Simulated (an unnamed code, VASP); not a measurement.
# PtS2: VASP beside the unnamed code, part 2 of 3

Wanted: the spread between two codes on one cell, functional and k mesh. The cell is taken from a series of runs on this material, whose earlier steps may have relaxed, scaled, displaced or heated it; both programs get it as it stands.

VASP 6.6.1 and the unnamed code.

So far: The starting structure; the unnamed code: zone-centre phonons, PBEsol, pair 1.

**3. VASP: zone-centre phonons, PBEsol, pair 1**

Level of this step: PBEsol; plane waves and PAW (Pt, S) (VASP).

The same cell, functional and mesh now go to VASP, with its own data sets.

Lines of VASP's logs that name or quote its potential files are left out.

Contents of INCAR:

```
SYSTEM = PtS2
PREC = Accurate
ENCUT = 500
EDIFF = 1E-08
NELM = 120
ISMEAR = 0
SIGMA = 0.01
LREAL = .FALSE.
ALGO = Normal
GGA = PS
NBANDS = 17
LASPH = .TRUE.
LORBIT = 11
LWAVE = .FALSE.
LCHARG = .FALSE.
ISIF = 2
LDIPOL = .TRUE.
IDIPOL = 3
DIPOL = 0.5 0.5 0.339
LVHAR = .TRUE.
IBRION = 8
GGA_COMPAT = .FALSE.
EFERMI = MIDGAP
NELMDL = -8
KPAR = 2
```

Contents of POSCAR:

```
PtS2
1.0
    3.6772826325      0.0000000000      0.0000000000
   -1.8386413162      3.1846201767      0.0000000000
    0.0000000000      0.0000000000     29.5040000000
Pt S
1 2
Direct
    0.0000000000      0.0000000000      0.3389370933
    0.3333333333      0.6666666667      0.3774305348
    0.6666666667      0.3333333333      0.3004436518
```

Contents of KPOINTS:

```
Automatic mesh
0
Gamma
9 9 1
0 0 0
```

The projector-augmented-wave data sets are Pt and S (PBE family, release 64).

The run is started by

```sh
$ mpirun -np 2 vasp_std
```

Numbers of over 12 decimals in the logs are rounded to 6 here.

Output:

```text
[banner, memory and clock lines left out]
running    2 mpi-ranks, on    1 nodes
 distrk:  each k-point on    1 cores,    2 groups
 distr:  one band on    1 cores,    1 groups

 POSCAR found type information on POSCAR PtS
 POSCAR found :  2 types and       3 ions
|                                                                             |
|               ----> ADVICE to this user running VASP <----                  |
|                                                                             |
|     You enforced a specific xc type in the INCAR file but a different       |
|     [... a line on the potential file left out ...]
|     I HOPE YOU KNOW WHAT YOU ARE DOING!                                     |
|                                                                             |

 LDA part: xc-table for (Slater+PW92), standard interpolation
 POSCAR, INCAR and KPOINTS ok, starting setup
 FFT: planning ... GRIDC
 FFT: planning ... GRID_SOFT
 FFT: planning ... GRID
 WAVECAR not read
 entering main loop
       N       E                     dE             d eps       ncg     rms          rms(c)
DAV:   1     0.176088863829E+03    0.17609E+03   -0.67102E+03   408   0.877E+02
DAV:   2     0.306224016031E+01   -0.17303E+03   -0.16418E+03   702   0.160E+02
DAV:   3    -0.178416010110E+02   -0.20904E+02   -0.20770E+02   519   0.727E+01
DAV:   4    -0.182134533825E+02   -0.37185E+00   -0.37104E+00   583   0.118E+01
DAV:   5    -0.182221348180E+02   -0.86814E-02   -0.86792E-02   565   0.173E+00
DAV:   6    -0.182224610788E+02   -0.32626E-03   -0.32626E-03   621   0.316E-01
DAV:   7    -0.182224707212E+02   -0.96424E-05   -0.96425E-05   583   0.488E-02
DAV:   8    -0.182224712923E+02   -0.57113E-06   -0.57103E-06   638   0.106E-02    0.167E+01
DAV:   9    -0.171211461284E+02    0.11013E+01   -0.80750E+00   505   0.259E+01    0.109E+01
DAV:  10    -0.168874451025E+02    0.23370E+00   -0.21675E+00   473   0.145E+01    0.434E+00
DAV:  11    -0.168228348073E+02    0.64610E-01   -0.16914E-01   516   0.371E+00    0.956E-01
DAV:  12    -0.168162089268E+02    0.66259E-02   -0.30921E-02   544   0.153E+00    0.264E-01
DAV:  13    -0.168164483539E+02   -0.23943E-03   -0.21060E-03   560   0.323E-01    0.261E-01
DAV:  14    -0.168167003735E+02   -0.25202E-03   -0.74967E-04   547   0.244E-01    0.188E-01
[...]
DAV:  23    -0.168166651940E+02   -0.40462E-06   -0.22589E-08   455   0.868E-04    0.136E-03
DAV:  24    -0.168166659227E+02   -0.72870E-06   -0.97951E-09   435   0.437E-04    0.587E-04
DAV:  25    -0.168166662896E+02   -0.36694E-06   -0.10969E-08   425   0.469E-04    0.508E-04
DAV:  26    -0.168166664154E+02   -0.12581E-06   -0.16818E-09   445   0.211E-04    0.112E-04
DAV:  27    -0.168166664595E+02   -0.44094E-07   -0.78264E-11   454   0.827E-05    0.621E-05
DAV:  28    -0.168166664995E+02   -0.39997E-07   -0.64915E-11   442   0.654E-05    0.366E-05
DAV:  29    -0.168166665146E+02   -0.15057E-07    0.17563E-10   452   0.355E-05    0.422E-05
DAV:  30    -0.168166665212E+02   -0.66914E-08    0.21223E-10   426   0.250E-05
   1 F= -.16816667E+02 E0= -.16816667E+02  d E =0.000000E+00
 Linear response reoptimize wavefunctions to high precision
DAV:   1    -0.168166665214E+02   -0.19463E-09    0.24737E-10   458   0.207E-05
DAV:   2    -0.168166665214E+02    0.34561E-10    0.28807E-10   470   0.579E-06
 Linear response DOF=           4
 Linear response progress:
  Degree of freedom:   1/  4
       N       E                     dE             d eps       ncg     rms          rms(c)
RMM:   1    -0.253097161099E+00   -0.25310E+00   -0.25552E-01  1547   0.336E+00
RMM:   2    -0.243863787887E+00    0.92334E-02   -0.86806E-03  1329   0.570E-01    0.236E-01
RMM:   3    -0.243509709732E+00    0.35408E-03   -0.56576E-04  1305   0.143E-01    0.144E-01
RMM:   4    -0.243951816789E+00   -0.44211E-03   -0.93793E-04  1360   0.166E-01    0.257E-02
RMM:   5    -0.243914429505E+00    0.37387E-04   -0.79704E-05  1368   0.555E-02    0.101E-02
RMM:   6    -0.243929170243E+00   -0.14741E-04   -0.60082E-06  1466   0.147E-02    0.198E-03
RMM:   7    -0.243916998767E+00    0.12171E-04   -0.15609E-06  1487   0.673E-03    0.121E-03
RMM:   8    -0.243908677431E+00    0.83213E-05   -0.10584E-06  1464   0.230E-03    0.163E-04
RMM:   9    -0.243907525745E+00    0.11517E-05   -0.15222E-06  1552   0.527E-04    0.109E-04
RMM:  10    -0.243907566560E+00   -0.40814E-07   -0.22405E-07  1519   0.183E-04    0.392E-05
RMM:  11    -0.243907753312E+00   -0.18675E-06   -0.14966E-07  1581   0.467E-05    0.317E-05
RMM:  12    -0.243908026910E+00   -0.27360E-06   -0.37520E-09  1497   0.650E-05    0.447E-06
RMM:  13    -0.243908084763E+00   -0.57853E-07   -0.62025E-09  1572   0.222E-05    0.404E-06
RMM:  14    -0.243908056311E+00    0.28452E-07   -0.75897E-09  1539   0.111E-05    0.113E-06
RMM:  15    -0.243908054148E+00    0.21624E-08    0.18217E-09  1511   0.895E-06    0.166E-07
 first order change of Fermi-energy   0.21511E-05
 force on displaced ion       1 direction 1 : -14.559   0.000   0.000
 Linear response progress:
  Degree of freedom:   2/  4
       N       E                     dE             d eps       ncg     rms          rms(c)
RMM:   1    -0.318348708785E+00   -0.31835E+00   -0.45837E-01   901   0.351E+00
RMM:   2    -0.283998991252E+00    0.34350E-01   -0.18588E-02   732   0.788E-01    0.416E-01
RMM:   3    -0.277034953976E+00    0.69640E-02   -0.35322E-02   742   0.758E-01    0.289E-01
RMM:   4    -0.274076649373E+00    0.29583E-02   -0.33102E-03   720   0.272E-01    0.112E-01
RMM:   5    -0.274340563342E+00   -0.26391E-03   -0.65850E-04   725   0.126E-01    0.508E-02
RMM:   6    -0.274668561369E+00   -0.32800E-03   -0.44863E-05   737   0.389E-02    0.150E-02
RMM:   7    -0.274751162880E+00   -0.82602E-04   -0.96433E-06   730   0.148E-02    0.548E-03
RMM:   8    -0.274782947809E+00   -0.31785E-04   -0.29648E-06   733   0.777E-03    0.267E-03
RMM:   9    -0.274848702169E+00   -0.65754E-04   -0.29204E-06   733   0.676E-03    0.151E-03
RMM:  10    -0.274889787173E+00   -0.41085E-04   -0.16104E-06   749   0.397E-03    0.617E-04
RMM:  11    -0.274902348264E+00   -0.12561E-04    0.17345E-07   756   0.190E-03    0.461E-04
RMM:  12    -0.274908020519E+00   -0.56723E-05    0.32373E-06   755   0.158E-03    0.266E-04
RMM:  13    -0.274907547891E+00    0.47263E-06    0.65177E-06   777   0.122E-03    0.139E-04
RMM:  14    -0.274905692769E+00    0.18551E-05    0.55997E-06   780   0.629E-04    0.641E-05
RMM:  15    -0.274904111555E+00    0.15812E-05    0.10460E-06   779   0.396E-04    0.784E-05
RMM:  16    -0.274902303852E+00    0.18077E-05    0.13741E-06   777   0.249E-04    0.202E-05
RMM:  17    -0.274901119894E+00    0.11840E-05    0.35021E-07   764   0.929E-05    0.153E-05
RMM:  18    -0.274900219690E+00    0.90020E-06   -0.13123E-07   764   0.815E-05    0.903E-06
RMM:  19    -0.274900052637E+00    0.16705E-06   -0.47879E-08   756   0.401E-05    0.414E-06
 first order change of Fermi-energy   0.13095E+00
 force on displaced ion       1 direction 3 :  -0.000  -0.000 -18.211
 Linear response progress:
  Degree of freedom:   3/  4
       N       E                     dE             d eps       ncg     rms          rms(c)
RMM:   1    -0.999043941083E-01   -0.99904E-01    0.20746E-02  3410   0.204E+00
RMM:   2    -0.979007262301E-01    0.20037E-02   -0.26576E-03  2328   0.330E-01    0.156E-01
RMM:   3    -0.979499698474E-01   -0.49244E-04   -0.10289E-04  2269   0.693E-02    0.847E-02
RMM:   4    -0.980751798111E-01   -0.12521E-03   -0.27896E-05  2419   0.383E-02    0.110E-02
RMM:   5    -0.980583472949E-01    0.16833E-04    0.14366E-06  2511   0.835E-03    0.413E-03
RMM:   6    -0.980412439769E-01    0.17103E-04   -0.68621E-07  2518   0.314E-03    0.102E-03
RMM:   7    -0.980470111035E-01   -0.57671E-05   -0.18049E-07  2513   0.104E-03    0.226E-04
RMM:   8    -0.980475169391E-01   -0.50584E-06    0.22451E-07  2593   0.291E-04    0.773E-05
RMM:   9    -0.980474090541E-01    0.10788E-06   -0.10229E-07  2561   0.933E-05    0.404E-05
RMM:  10    -0.980473903237E-01    0.18730E-07    0.96700E-09  2482   0.769E-05    0.923E-06
RMM:  11    -0.980474829076E-01   -0.92584E-07   -0.25442E-08  2665   0.241E-05    0.549E-06
RMM:  12    -0.980475132495E-01   -0.30342E-07    0.14278E-08  2425   0.163E-05    0.193E-06
RMM:  13    -0.980475209495E-01   -0.77000E-08    0.16141E-08  2546   0.119E-05    0.642E-07
 first order change of Fermi-energy   0.21247E-03
 force on displaced ion       2 direction 1 :  -8.565   0.000   0.002
 Linear response progress:
  Degree of freedom:   4/  4
       N       E                     dE             d eps       ncg     rms          rms(c)
RMM:   1    -0.143527742888E+00   -0.14353E+00   -0.24657E-02  1040   0.197E+00
RMM:   2    -0.133515787896E+00    0.10012E-01   -0.47549E-03   717   0.449E-01    0.286E-01
RMM:   3    -0.131369304613E+00    0.21465E-02   -0.11919E-02   751   0.412E-01    0.220E-01
RMM:   4    -0.130190264653E+00    0.11790E-02   -0.12884E-03   712   0.169E-01    0.106E-01
RMM:   5    -0.130216132690E+00   -0.25868E-04   -0.23439E-04   729   0.671E-02    0.315E-02
RMM:   6    -0.130376169829E+00   -0.16004E-03   -0.12384E-05   738   0.179E-02    0.104E-02
RMM:   7    -0.130481227336E+00   -0.10506E-03   -0.40833E-06   744   0.873E-03    0.361E-03
RMM:   8    -0.130521738085E+00   -0.40511E-04   -0.90104E-07   738   0.354E-03    0.199E-03
RMM:   9    -0.130565071447E+00   -0.43333E-04   -0.11840E-06   720   0.376E-03    0.127E-03
RMM:  10    -0.130603550717E+00   -0.38479E-04   -0.12128E-06   734   0.305E-03    0.705E-04
RMM:  11    -0.130626797794E+00   -0.23247E-04   -0.12218E-06   768   0.236E-03    0.358E-04
RMM:  12    -0.130629175862E+00   -0.23781E-05   -0.34573E-06   765   0.617E-04    0.206E-04
RMM:  13    -0.130635190929E+00   -0.60151E-05   -0.43041E-06   778   0.126E-03    0.144E-04
RMM:  14    -0.130634150897E+00    0.10400E-05    0.66416E-07   780   0.458E-04    0.688E-05
[...]
RMM:  20    -0.130629696969E+00    0.12385E-06   -0.62218E-08   751   0.285E-05    0.178E-06
RMM:  21    -0.130629708952E+00   -0.11983E-07   -0.66096E-08   759   0.154E-05    0.979E-07
RMM:  22    -0.130629726133E+00   -0.17181E-07   -0.53281E-09   726   0.117E-05    0.720E-07
RMM:  23    -0.130629767886E+00   -0.41753E-07   -0.18395E-08   731   0.117E-05    0.428E-07
RMM:  24    -0.130629791962E+00   -0.24076E-07   -0.13937E-08   696   0.109E-05    0.410E-07
RMM:  25    -0.130629817822E+00   -0.25860E-07   -0.26971E-08   741   0.110E-05    0.173E-07
RMM:  26    -0.130629828969E+00   -0.11147E-07   -0.19777E-08   679   0.106E-05    0.105E-07
RMM:  27    -0.130629832488E+00   -0.35185E-08   -0.19146E-08   675   0.106E-05    0.801E-08
 first order change of Fermi-energy  -0.67346E+00
 force on displaced ion       2 direction 3 :  -0.000   0.000 -10.423
 Linear response finished
```

Parts of OUTCAR (step 3):

```text
ion  position               nearest neighbor table
   1  0.000  0.000  0.339-   3 2.41   2 2.41   3 2.41   2 2.41   3 2.41   2 2.41
   2  0.333  0.667  0.377-   1 2.41   1 2.41   1 2.41
   3  0.667  0.333  0.300-   1 2.41   1 2.41   1 2.41

  LATTYP: Found a hexagonal cell.
 ALAT       =     3.6772826325
 C/A-ratio  =     8.0233158418

 Subroutine GETGRP returns: Found 12 space group operations
 (whereof  6 operations were pure point group operations)

The static configuration has the point symmetry C_3v.
 The point group associated with its full space group is D_3d.

 Found     12 irreducible k-points:

   k-points           NKPTS =     12   k-points in BZ     NKDIM =     12   number of bands    NBANDS=     17

   dimension x,y,z NGX =    28 NGY =   28 NGZ =  216
   dimension x,y,z NGXF=    56 NGYF=   56 NGZF=  432

   ENCUT  =  500.0 eV  36.75 Ry    6.06 a.u.   6.70  6.70 53.79*2*pi/ulx,y,z

   NELECT =      22.0000    total number of electrons

 k-points in reciprocal lattice and weights: Automatic mesh
   0.00000000  0.00000000  0.00000000       0.012
   0.11111111  0.00000000  0.00000000       0.074
   0.22222222 -0.00000000  0.00000000       0.074
   0.33333333 -0.00000000  0.00000000       0.074
   0.44444444 -0.00000000  0.00000000       0.074
   0.11111111  0.11111111  0.00000000       0.074
   0.22222222  0.11111111  0.00000000       0.148
   0.33333333  0.11111111  0.00000000       0.148
   0.44444444  0.11111111  0.00000000       0.074
   0.22222222  0.22222222  0.00000000       0.074
   0.33333333  0.22222222  0.00000000       0.148
   0.33333333  0.33333333  0.00000000       0.025

 dipolmoment           0.000000      0.000000     -0.000000 electrons x Angstroem

 average (electrostatic) potential at core
       1 -78.3871       2 -95.6560       3 -95.6560

  Total       -3.0950844     -3.0950844     -0.0625944     -0.0000000     -0.0000000     -0.0000000
  in kB      -14.3521687    -14.3521687     -0.2902554     -0.0000000     -0.0000000     -0.0000000
  external PRESSURE =      -9.6648643 kB  Pullay stress =       0.0000000 kB

  energy-cutoff  :      500.00
  volume of cell :      345.51
      direct lattice vectors                 reciprocal lattice vectors
     3.677282632  0.000000000  0.000000000     0.271939935  0.157004595  0.000000000
    -1.838641316  3.184620177  0.000000000     0.000000000  0.314009189  0.000000000
     0.000000000  0.000000000 29.504000000     0.000000000  0.000000000  0.033893709

 POSITION                                       TOTAL-FORCE (eV/Angst)
 -----------------------------------------------------------------------------------
      0.00000      0.00000     10.00000        -0.000000      0.000000     -0.000000
     -0.00000      2.12308     11.13571         0.000000     -0.000000     -0.014569
      1.83864      1.06154      8.86429        -0.000000      0.000000      0.014569
 -----------------------------------------------------------------------------------
    total drift:                                0.000000     -0.000000     -0.000017

 Eigenvectors and eigenvalues of the dynamical matrix
 ----------------------------------------------------

   1 f  =    9.636668 THz    60.548970 2PiTHz  321.444641 cm-1    39.854038 meV
             X         Y         Z           dx          dy          dz
      0.000000  0.000000 10.000000     0.000000    0.000000   -0.495667
     -0.000000  2.123080 11.135710     0.000000    0.000000    0.614131
      1.838641  1.061540  8.864290    -0.000000   -0.000000    0.614131

   2 f  =    9.425094 THz    59.219612 2PiTHz  314.387295 cm-1    38.979039 meV
             X         Y         Z           dx          dy          dz
      0.000000  0.000000 10.000000     0.000000   -0.000000    0.000000
     -0.000000  2.123080 11.135710     0.000000   -0.000000    0.707107
      1.838641  1.061540  8.864290    -0.000000   -0.000000   -0.707107

   3 f  =    8.668248 THz    54.464207 2PiTHz  289.141624 cm-1    35.848976 meV
             X         Y         Z           dx          dy          dz
      0.000000  0.000000 10.000000    -0.000000    0.000000   -0.000000
     -0.000000  2.123080 11.135710    -0.241580   -0.664559    0.000000
      1.838641  1.061540  8.864290     0.241580    0.664559   -0.000000

   4 f  =    8.668248 THz    54.464207 2PiTHz  289.141624 cm-1    35.848976 meV
             X         Y         Z           dx          dy          dz
      0.000000  0.000000 10.000000     0.000000   -0.000000    0.000000
     -0.000000  2.123080 11.135710     0.664559   -0.241580   -0.000000
      1.838641  1.061540  8.864290    -0.664559    0.241580    0.000000

   5 f  =    8.583086 THz    53.929121 2PiTHz  286.300937 cm-1    35.496776 meV
             X         Y         Z           dx          dy          dz
      0.000000  0.000000 10.000000    -0.169996   -0.467642   -0.000000
     -0.000000  2.123080 11.135710     0.209550    0.576450    0.000000
      1.838641  1.061540  8.864290     0.209550    0.576450   -0.000000

   6 f  =    8.583086 THz    53.929121 2PiTHz  286.300937 cm-1    35.496776 meV
             X         Y         Z           dx          dy          dz
      0.000000  0.000000 10.000000     0.467642   -0.169996    0.000000
     -0.000000  2.123080 11.135710    -0.576450    0.209550   -0.000000
      1.838641  1.061540  8.864290    -0.576450    0.209550    0.000000

   7 f/i=    0.001757 THz     0.011042 2PiTHz    0.058619 cm-1     0.007268 meV
             X         Y         Z           dx          dy          dz
      0.000000  0.000000 10.000000    -0.265152   -0.825897   -0.000000
     -0.000000  2.123080 11.135710    -0.107552   -0.335002   -0.000000
      1.838641  1.061540  8.864290    -0.107552   -0.335002   -0.000000

   8 f/i=    0.001757 THz     0.011042 2PiTHz    0.058619 cm-1     0.007268 meV
             X         Y         Z           dx          dy          dz
      0.000000  0.000000 10.000000     0.825897   -0.265152   -0.000000
     -0.000000  2.123080 11.135710     0.335002   -0.107552   -0.000000
      1.838641  1.061540  8.864290     0.335002   -0.107552   -0.000000

   9 f/i=    0.019288 THz     0.121190 2PiTHz    0.643375 cm-1     0.079768 meV
             X         Y         Z           dx          dy          dz
      0.000000  0.000000 10.000000    -0.000000    0.000000   -0.868512
     -0.000000  2.123080 11.135710    -0.000000    0.000000   -0.350490
      1.838641  1.061540  8.864290    -0.000000    0.000000   -0.350490

 ELASTIC MODULI CONTR FROM IONIC RELAXATION (kBar)
 Direction    XX          YY          ZZ          XY          YZ          ZX
 --------------------------------------------------------------------------------
 XX        -142.3368    -97.9174   -132.2370     -0.0000     52.8851      0.0000
 YY         -97.9174   -142.3368   -132.2370     -0.0000    -52.8851     -0.0000
 ZZ        -132.2370   -132.2370   -145.5678     -0.0000      0.0000     -0.0000
 XY          -0.0000     -0.0000     -0.0000    -22.2097     -0.0000     48.1514
 YZ          52.8851    -52.8851      0.0000     -0.0000   -125.9288     -0.0000
 ZX           0.0000     -0.0000     -0.0000     48.1514     -0.0000   -104.3940
 --------------------------------------------------------------------------------

 vacuum level on the upper side and lower side of the slab         1.937         1.937
```

The gap is read on the k-mesh alone, so it is an upper bound where the band edges lie off the mesh. Energies printed during the response cycles are not total energies of the cell. The PAW data sets were made with PBE, which is usual practice but a small mismatch for other functionals.

**4. Side by side**

Known differences besides the potentials themselves: fixed occupations in the unnamed code, narrow Gaussian smearing in VASP; the unnamed code cuts the interaction across the vacuum, VASP repeats the sheet with a dipole correction (LDIPOL); the data sets hold 30 valence electrons in the unnamed code (on its PAW soft_1 files) and 22 in VASP; the cutoff is 420 eV in the unnamed code and 500 eV in VASP; the unnamed code makes its cores anew for this functional, VASP keeps those of its PBE data sets. Total energies have different zeros and are not compared.

Both answers:

| quantity | unnamed code | VASP | difference |
| --- | --- | --- | --- |
| optical mode 1 to 2 (cm⁻¹) | 286.2 | 286.3 | -0.04 % |
| optical mode 3 to 4 (cm⁻¹) | 289.6 | 289.1 | +0.17 % |
| optical mode 5 (cm⁻¹) | 313.9 | 314.4 | -0.16 % |
| optical mode 6 (cm⁻¹) | 320.4 | 321.4 | -0.32 % |

Modes are paired by rising frequency, not by their patterns, so a pair may set unlike modes beside each other; they are those without the splitting of longitudinal modes. Where the cell holds vacuum, a pressure given here is an average over it and none of the material.

**Rerun: the dipole correction in a response run**

The input of VASP's phonon run in step 3 combines linear response (IBRION = 8) with the dipole correction (LDIPOL). VASP doesn't warn of that, but in this version the combination can spoil the modes that move atoms along the normal.

The rerun leaves the dipole correction out. Changes to INCAR:

```diff
-LDIPOL = .TRUE.
-IDIPOL = 3
-DIPOL = 0.5 0.5 0.339
-LVHAR = .TRUE.
-KPAR = 2
+KPAR = 4
```

KPAR shares the k points among the ranks. The runs of the test:

| run | LDIPOL |
| --- | --- |
| first run | on |
| rerun | off |
| finite displacements | on |

The modes in cm⁻¹, with imaginary ones negative and each column sorted, so that a row need not be the same vibration throughout:

| no. | first run | rerun | finite displacements | unnamed code, unchanged |
| --- | --- | --- | --- | --- |
| 1 | -0.6 | -0.1 | -0.1 | 0.0 |
| 2 | -0.1 | -0.1 | -0.1 | 0.0 |
| 3 | -0.1 | -0.1 | -0.1 | 0.0 |
| 4 | 286.3 | 286.3 | 286.4 | 286.2 |
| 5 | 286.3 | 286.3 | 286.4 | 286.2 |
| 6 | 289.1 | 289.1 | 289.1 | 289.6 |
| 7 | 289.1 | 289.1 | 289.1 | 289.6 |
| 8 | 314.4 | 314.1 | 314.0 | 313.9 |
| 9 | 321.4 | 320.9 | 321.1 | 320.4 |

Finite displacements (IBRION = 6) are an independent check, and do work with the dipole correction. Row by row, the rerun and that check differ by at most 0.3 cm⁻¹. The first run was on 2 MPI ranks of AMD EPYC 9R45 (Zen 5), shared host. The new runs used another build of VASP 6.6.1, on 4 MPI ranks of AMD EPYC (Zen 3) in a virtual machine, shared host.

Row by row, the first run and the rerun differ by at most 0.6 cm⁻¹. Row by row, the rerun and the unnamed code differ by at most 0.6 cm⁻¹. The other numbers above are still those of the first settings.

(Continued in part 3 of 3.)

[Lines on the potential files, build, host, timing and source positions are cut from VASP's logs without a mark.]

[Logs are printed without paths, hosts, clocks, repeated set-up lines and the standing remarks that a program may print on its own settings, such as how far it seeks lower states.]

[Hosts, paths, dates, database ids (printed as entryN), source tags and the programs' standing remarks are cut or masked in the printed files.]

[VASP runs that did not converge can be left out without a line of their own.]
